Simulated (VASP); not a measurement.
# ZnCd3Se3S (R3m) in VASP: further runs, part 2 of 2

VASP 6.6.1. Earlier steps stand in the parts before.

**3. Single point, PBE**

This run uses another cell than the first one, of 27.40 Å³/atom, 1.006 times its volume.

Input file INCAR:

```
SYSTEM = ZnCd3Se3S
  PREC = Normal
  ENCUT = 520
  EDIFF = 1E-5
  ISMEAR = 0
  SIGMA = 0.15
  LREAL = Auto
  LASPH = .TRUE.
  NELM = 80
  ALGO = Fast
  ISIF = 2
  LWAVE = .FALSE.
  LCHARG = .FALSE.
  GGA = PE
  NBANDS = 46
```

Input file KPOINTS:

```
regular mesh
0
G
  6 6 2
  0 0 0
```

Input file POSCAR:

```
ZnCd3Se3S
1.0
    4.2458210000      0.0000000000      0.0000000000
   -2.1229100000      3.6769890000      0.0000000000
    0.0000000000      0.0000000000     14.0428500000
Zn Cd Se S
1 3 3 1
Direct
    0.0000000000      0.0000000000      0.9936640000
    0.6666670000      0.3333330000      0.5037500000
    0.3333330000      0.6666670000      0.7662730000
    0.3333330000      0.6666670000      0.2414320000
    0.6666670000      0.3333330000      0.6939580000
    0.0000000000      0.0000000000      0.1702720000
    0.3333330000      0.6666670000      0.4315260000
    0.3333330000      0.6666670000      0.9491280000
```

Potentials or basis: VASP PAW PBE potentials, release 64 (Zn, Cd, Se, S).

On the command line:

```console
$ cat potpaw_PBE.64/Zn/POTCAR potpaw_PBE.64/Cd/POTCAR potpaw_PBE.64/Se/POTCAR potpaw_PBE.64/S/POTCAR > POTCAR
$ mpirun -np 1 vasp_std > vasp.out
```

OUTCAR:

```text
SYSTEM = ZnCd3Se3S
   PREC = Normal
   ENCUT = 520
   EDIFF = 1E-5
   ISMEAR = 0
   LREAL = Auto
   LASPH = .TRUE.
   NELM = 80
   ISIF = 2
   GGA = PE

 ion  position               nearest neighbor table
   1  0.000  0.000  0.994-   6 2.48   8 2.53   8 2.53   8 2.53
   2  0.667  0.333  0.504-   7 2.65   7 2.65   7 2.65   5 2.67
   3  0.333  0.667  0.766-   8 2.57   5 2.65   5 2.65   5 2.65
   4  0.333  0.667  0.241-   6 2.65   6 2.65   6 2.65   7 2.67
   5  0.667  0.333  0.694-   3 2.65   3 2.65   3 2.65   2 2.67
   6  0.000  0.000  0.170-   1 2.48   4 2.65   4 2.65   4 2.65
   7  0.333  0.667  0.432-   2 2.65   2 2.65   2 2.65   4 2.67
   8  0.333  0.667  0.949-   1 2.53   1 2.53   1 2.53   3 2.57

  LATTYP: Found a hexagonal cell.
 ALAT       =     4.2458210000
 C/A-ratio  =     3.3074521983

  Lattice vectors:

 A1 = (   4.2458210000,   0.0000000000,   0.0000000000)
 A2 = (  -2.1229100000,   3.6769890000,   0.0000000000)
 A3 = (   0.0000000000,   0.0000000000,  14.0428500000)

Analysis of symmetry for initial positions (statically):
=====================================================================
 Subroutine PRICEL returns:
 Original cell was already a primitive cell.

 Routine SETGRP: Setting up the symmetry group for a
 hexagonal supercell.

 Subroutine GETGRP returns: Found  6 space group operations
 (whereof  6 operations were pure point group operations)
 out of a pool of 24 trial point group operations.

The static configuration has the point symmetry C_3v.

Analysis of symmetry for dynamics (positions and initial velocities):
=====================================================================
 Subroutine PRICEL returns:
 Original cell was already a primitive cell.

 Routine SETGRP: Setting up the symmetry group for a
 hexagonal supercell.

 Subroutine GETGRP returns: Found  6 space group operations
 (whereof  6 operations were pure point group operations)
 out of a pool of 24 trial point group operations.

The dynamic configuration has the point symmetry C_3v.

 Subroutine INISYM returns: Found  6 space group operations
 (whereof  6 operations are pure point group operations),
 and found     1 'primitive' translations

----------------------------------------------------------------------------------------

                                     Primitive cell

  volume of cell :     219.2347

  direct lattice vectors                    reciprocal lattice vectors
     4.245821000  0.000000000  0.000000000     0.235525709  0.135980794  0.000000000
    -2.122910000  3.676989000  0.000000000     0.000000000  0.271961651  0.000000000
     0.000000000  0.000000000 14.042850000     0.000000000  0.000000000  0.071210616

  length of vectors
     4.245821000  4.245820883 14.042850000     0.271961644  0.271961651  0.071210616

  position of ions in fractional coordinates (direct lattice)
     0.000000000  0.000000000  0.993664000
     0.666667000  0.333333000  0.503750000
     0.333333000  0.666667000  0.766273000
     0.333333000  0.666667000  0.241432000
     0.666667000  0.333333000  0.693958000
     0.000000000  0.000000000  0.170272000
     0.333333000  0.666667000  0.431526000
[... 49 lines left out ...]
  0.166667  0.000000  0.500000      6.000000
  0.333333  0.000000  0.500000      6.000000
  0.500000  0.000000  0.500000      3.000000
  0.166667  0.166667  0.500000      6.000000
  0.333333  0.166667  0.500000     12.000000
  0.333333  0.333333  0.500000      2.000000
   k-points           NKPTS =     14   k-points in BZ     NKDIM =     14   number of bands    NBANDS=     46
   number of dos      NEDOS =    301   number of ions     NIONS =      8
   total plane-waves  NPLWV =  46080
   dimension x,y,z NGX =    24 NGY =   24 NGZ =   80
   dimension x,y,z NGXF=    48 NGYF=   48 NGZF=  160
   ions per type =               1   3   3   1
   NGX,Y,Z   is equivalent  to a cutoff of   9.40,  9.40,  9.47 a.u.
   NGXF,Y,Z  is equivalent  to a cutoff of  18.79, 18.79, 18.94 a.u.
 SYSTEM =  ZnCd3Se3S
   PREC   = normal    normal or accurate (medium, high low for compatibility)
   ISTART =      0    job   : 0-new  1-cont  2-samecut
   ICHARG =      2    charge: 1-file 2-atom 10-const
   ISPIN  =      1    spin polarized calculation?
   LNONCOLLINEAR =      F non collinear calculations
   LSORBIT =      F    spin-orbit coupling
   LASPH  =      T    aspherical Exc in radial PAW
   ENCUT  =  520.0 eV  38.22 Ry    6.18 a.u.   7.89  7.89 26.11*2*pi/ulx,y,z
   NELM   =     80;   NELMIN=  2; NELMDL= -5     # of ELM steps
   EDIFF  = 0.1E-04   stopping-criterion for ELM
   LREAL  =      T    real-space projection
   EDIFFG = 0.1E-03   stopping-criterion for IOM
   NSW    =      0    number of steps for IOM
   IBRION =     -1    ionic relax: 0-MD 1-quasi-New 2-CG
   NFREE  =      0    steps in history (QN), initial steepest desc. (CG)
   ISIF   =      2    stress and relaxation
   ISYM   =      2    0-nonsym 1-usesym 2-fastsym
   POTIM  = 0.5000    time-step for ionic-motion
   TEBEG  =    0.0;   TEEND  =   0.0 temperature during run
   PSTRESS=    0.0 pullay stress
   NELECT =      72.0000    total number of electrons
   NUPDOWN=      -1.0000    fix difference up-down
   EMIN   =  10.00;   EMAX   =-10.00  energy-range for DOS
   EFERMI =   0.00;   METHOD = LEGACY
   ISMEAR =     0;   SIGMA  =   0.15  broadening in eV -4-tet -1-fermi 0-gaus
   EFERMI_NEDOS =   21; number of points for ismear=-14 and -15
   IALGO  =     68    algorithm
   IMIX   =      4    mixing-type and parameters
     AMIX     =   0.40;   BMIX     =  1.00
     AMIX_MAG =   1.60;   BMIX_MAG =  1.00
  volume/ion in A,a.u.               =      27.40       184.93
  Fermi-wavevector in a.u.,A,eV,Ry     =   1.129490  2.134428 17.357615  1.275749
  Thomas-Fermi vector in A             =   2.266184
   LORBIT       =      0    0 simple, 1 ext, 2 COOP (PROOUT), +10 PAW based schemes
   GGA     = PE    functional components
   LHFCALC =     F    Hartree Fock is set to
   AEXX    =    0.0000 exact exchange contribution
   IVDW    =     0    specifies the selected vdW correction
   LEPSILON=     F    determine dielectric tensor
   LRPA    =     F    only Hartree local field effects (RPA)
 non-spin polarized calculation
 RMM-DIIS sequential band-by-band and
 Gauss-broadening in eV      SIGMA  =   0.15
  energy-cutoff  :      520.00
  volume of cell :      219.23
 maximum number of plane-waves:      5934
   NGX = 15   NGY = 15   NGZ = 53

 number of electron      71.9999945 magnetization

 Free energy of the ion-electron system (eV)
  ---------------------------------------------------
  ext. energy  EPLUGINS =         0.00000000
  ---------------------------------------------------
  free energy    TOTEN  =       -22.87195165 eV

  energy without entropy =      -22.87168248  energy(sigma->0) =      -22.87181707

 E-fermi :   1.1807     XC(G=0):  -8.8057

 val. band max:        0.9179276926   @ k =   0.0000   0.0000   0.0000
 cond. band min:       1.4055363069   @ k =   0.0000   0.0000   0.0000
 fundamental gap:      0.4876086143
 Fermi energy:         1.1806625912

 k-point     1 :       0.0000    0.0000    0.0000
  band No.  band energies     occupation
      1     -11.6514      2.00000
      2     -11.4458      2.00000
      3     -11.3727      2.00000
      4     -11.1607      2.00000
      5      -6.9555      2.00000
      6      -6.9555      2.00000
[... 675 lines left out ...]
     45       7.5054      0.00000
     46       7.6747      0.00000

------------------------ aborting loop because EDIFF is reached ----------------------------------------

  FORCE on cell =-STRESS in cart. coord.  units (eV):
  Direction    XX          YY          ZZ          XY          YZ          ZX
  --------------------------------------------------------------------------------------
  -------------------------------------------------------------------------------------
  Total        0.1014787      0.1014787      0.0816195      0.0000000      0.0000000      0.0000000
  in kB        0.7416113      0.7416113      0.5964792      0.0000001      0.0000000      0.0000000
  external PRESSURE =       0.6932340 kB  Pullay stress =       0.0000000 kB

 VOLUME and BASIS-vectors are now :
 -----------------------------------------------------------------------------
  energy-cutoff  :      520.00
  volume of cell :      219.23
      direct lattice vectors                 reciprocal lattice vectors
     4.245821000  0.000000000  0.000000000     0.235525709  0.135980794  0.000000000
    -2.122910000  3.676989000  0.000000000     0.000000000  0.271961651  0.000000000
     0.000000000  0.000000000 14.042850000     0.000000000  0.000000000  0.071210616

 POSITION                                       TOTAL-FORCE (eV/Angst)
 -----------------------------------------------------------------------------------
      0.00000      0.00000     13.95387         0.000000      0.000000      0.001151
      2.12291      1.22566      7.07409        -0.000000     -0.000000      0.004524
     -0.00000      2.45133     10.76066         0.000000     -0.000000      0.006628
     -0.00000      2.45133      3.39039        -0.000000      0.000000     -0.002574
      2.12291      1.22566      9.74515         0.000000     -0.000000      0.007202
      0.00000      0.00000      2.39110         0.000000     -0.000000     -0.016936
     -0.00000      2.45133      6.05985        -0.000000     -0.000000      0.015239
     -0.00000      2.45133     13.32846        -0.000000      0.000000     -0.015234
 -----------------------------------------------------------------------------------
    total drift:                                0.001851     -0.001062      0.014521

  FREE ENERGIE OF THE ION-ELECTRON SYSTEM (eV)
  ---------------------------------------------------
  free  energy   TOTEN  =       -22.8719516545 eV

  energy  without entropy=      -22.8716824841  energy(sigma->0) =      -22.87181707
```

It took 48 s on 1 thread of Intel Xeon 6975P-C (Granite Rapids), shared host; peak memory 0.25 GiB.

What came out:

```yaml
Free_energy: -22.8720 eV
Pressure: 0.1 GPa
Largest_force: 0.017 eV/Å
Band_gap_on_the_k_mesh: 0.49 eV, direct
```

Forces in eV/Å, atoms in the order of the input:
```
Zn   0.000  0.000  0.001
Cd   0.000  0.000  0.005
Cd   0.000  0.000  0.007
Cd   0.000  0.000 -0.003
Se   0.000  0.000  0.007
Se   0.000  0.000 -0.017
Se   0.000  0.000  0.015
S    0.000  0.000 -0.015
```

Levels at points of the mesh, in eV from the valence-band top:
| k point | band 33 | band 34 | band 35 | band 36 | band 37 | band 38 | band 39 | band 40 |
| --- | --- | --- | --- | --- | --- | --- | --- | --- |
| (0.00, 0.00, 0.00) | -0.29 | -0.29 | 0.00 | 0.00 | 0.49 | 1.89 | 2.50 | 2.64 |
| (0.50, 0.00, 0.00) | -1.40 | -1.19 | -1.09 | -0.72 | 2.44 | 2.59 | 3.18 | 3.78 |
| (0.00, 0.00, 0.50) | -0.20 | -0.20 | -0.05 | -0.05 | 1.25 | 1.62 | 2.30 | 2.69 |
| (0.50, 0.00, 0.50) | -1.45 | -1.38 | -0.99 | -0.82 | 2.69 | 2.86 | 3.11 | 3.58 |

PBE gaps usually lie below the measured ones, often by a third to a half.

**4. Single point, PBE**

This run uses another cell than the first one, of the same volume but with other edges.

INCAR: that of step 3 with these lines changed.

```diff
@@ -5,3 +5,3 @@
   ISMEAR = 0
-  SIGMA = 0.15
+  SIGMA = 0.05
   LREAL = Auto
```

Input file KPOINTS:

```
regular mesh
0
G
  4 4 2
  0 0 0
```

Input file POSCAR:

```
ZnCd3Se3S
1.0
    4.2263400000      0.0000000000      0.0000000000
    0.0000000000      4.2512300000      0.0000000000
    0.0000000000      0.0000000000     12.1291700000
Zn Cd Se S
1 3 3 1
Direct
    0.0000000000      0.0000000000      0.9910410000
    0.0000000000      0.0000000000      0.5035930000
    0.5000000000      0.5000000000      0.2358970000
    0.5000000000      0.5000000000      0.7708290000
    0.0000000000      0.5000000000      0.6365920000
    0.5000000000      0.0000000000      0.3690930000
    0.0000000000      0.5000000000      0.1011640000
    0.5000000000      0.0000000000      0.8919170000
```

On the command line:

```console
$ cat potpaw_PBE.64/Zn/POTCAR potpaw_PBE.64/Cd/POTCAR potpaw_PBE.64/Se/POTCAR potpaw_PBE.64/S/POTCAR > POTCAR
$ mpirun -np 1 vasp_std > vasp.out
```

It took 39 s on 1 thread of Intel Xeon 6975P-C (Granite Rapids), shared host; peak memory 0.26 GiB.

Results (log left out):

- Free energy: -23.0291 eV
- Pressure: 0.1 GPa
- Largest force: 0.019 eV/Å
- Band gap on the k mesh: 0.62 eV, direct

Forces on the atoms (eV/Å):
```
Zn   0.000  0.000  0.003
Cd   0.000  0.000 -0.004
Cd   0.000  0.000 -0.002
Cd   0.000  0.000 -0.019
Se   0.000  0.000  0.010
Se   0.000  0.000  0.012
Se   0.000  0.000 -0.007
S    0.000  0.000  0.007
```

Stress tensor (GPa, compression positive):
```
 0.12  0.00  0.00
 0.00  0.11  0.00
 0.00  0.00 -0.06
```

Levels at points of the mesh, in eV from the valence-band top:
| k point | band 34 | band 35 | band 36 | band 37 | band 38 | band 39 |
| --- | --- | --- | --- | --- | --- | --- |
| (0.00, 0.00, 0.00) | -0.20 | -0.06 | 0.00 | 0.62 | 3.00 | 3.18 |
| (0.50, 0.00, 0.00) | -0.79 | -0.54 | -0.54 | 2.33 | 2.34 | 3.62 |
| (0.00, 0.50, 0.00) | -0.57 | -0.51 | -0.50 | 2.22 | 2.48 | 3.52 |
| (0.50, 0.50, 0.00) | -1.85 | -1.79 | -1.76 | 3.09 | 3.27 | 3.53 |
| (0.00, 0.00, 0.50) | -0.43 | -0.29 | -0.20 | 1.83 | 1.96 | 3.31 |
| (0.50, 0.00, 0.50) | -1.06 | -0.54 | -0.54 | 2.93 | 2.98 | 2.99 |
| (0.00, 0.50, 0.50) | -0.57 | -0.51 | -0.50 | 2.70 | 3.00 | 3.07 |
| (0.50, 0.50, 0.50) | -1.93 | -1.91 | -1.89 | 3.82 | 3.83 | 3.85 |

Expect the measured gap to be larger: semilocal functionals such as PBE lack the derivative discontinuity.

**5. The runs side by side**

```csv
cell,k mesh,smearing,gap on the mesh (eV),pressure (GPa),largest force (eV/Å)
"R3m, 27.25 Å³/atom",3 × 3 × 3,gaussian 0.05 eV,0.68,0.0,0.02
"P3m1, 27.4 Å³/atom",6 × 6 × 2,gaussian 0.15 eV,0.49,0.1,0.02
"Pmm2, 27.24 Å³/atom",4 × 4 × 2,gaussian 0.05 eV,0.62,0.1,0.02
```

Alike in all rows: task single point; level PBE; potentials or basis VASP PAW PBE potentials, release 64 (Zn, Cd, Se, S); no spin polarisation; cutoff (eV) 520.

Without relaxation the gap runs from 0.49 eV (PBE) to 0.68 eV (PBE); the meshes differ, which moves gaps too.

Total energies depend on the potentials used, so only differences within one code and one set of settings carry meaning.

Checking the settings:

There is a warning in the output of the VASP runs behind these results:

```
You have a (more or less) 'small supercell' and for smaller cells
it is recommended to use the reciprocal-space projection scheme!
The real-space optimization is not efficient for small cells and it
is also less accurate ...
Therefore, set LREAL=.FALSE. in the INCAR file.
```

LREAL evaluates the projectors on a real-space grid. That approximation is meant to save time in large cells, and LREAL = .FALSE. avoids its error.

Each run in the table below was done again with the change shown and all else as before. The warning no longer appears.

| run | change | quantity | first run | second run |
| --- | --- | --- | --- | --- |
| ZnCd3Se3S, PBE, 3×3×3 mesh; its input isn't in this part, but step 5 uses its results | LREAL Auto → .FALSE. | largest force on an atom, counting any that are held fixed (eV/Å) | 0.023 | 0.004 |
| step 3: ZnCd3Se3S, PBE, 6×6×2 mesh | LREAL Auto → .FALSE. | largest force on an atom, counting any that are held fixed (eV/Å) | 0.017 | 0.006 |
| step 4: ZnCd3Se3S, PBE, 4×4×2 mesh | LREAL Auto → .FALSE. | largest force on an atom, counting any that are held fixed (eV/Å) | 0.019 | 0.008 |

The changes in the table are small in absolute terms, which could only be known by checking.

All runs used VASP 6.6.1, the later ones in a build with local bug fixes. The second runs took 31 s to 70 s each on one core of an Intel Xeon, on a shared host.
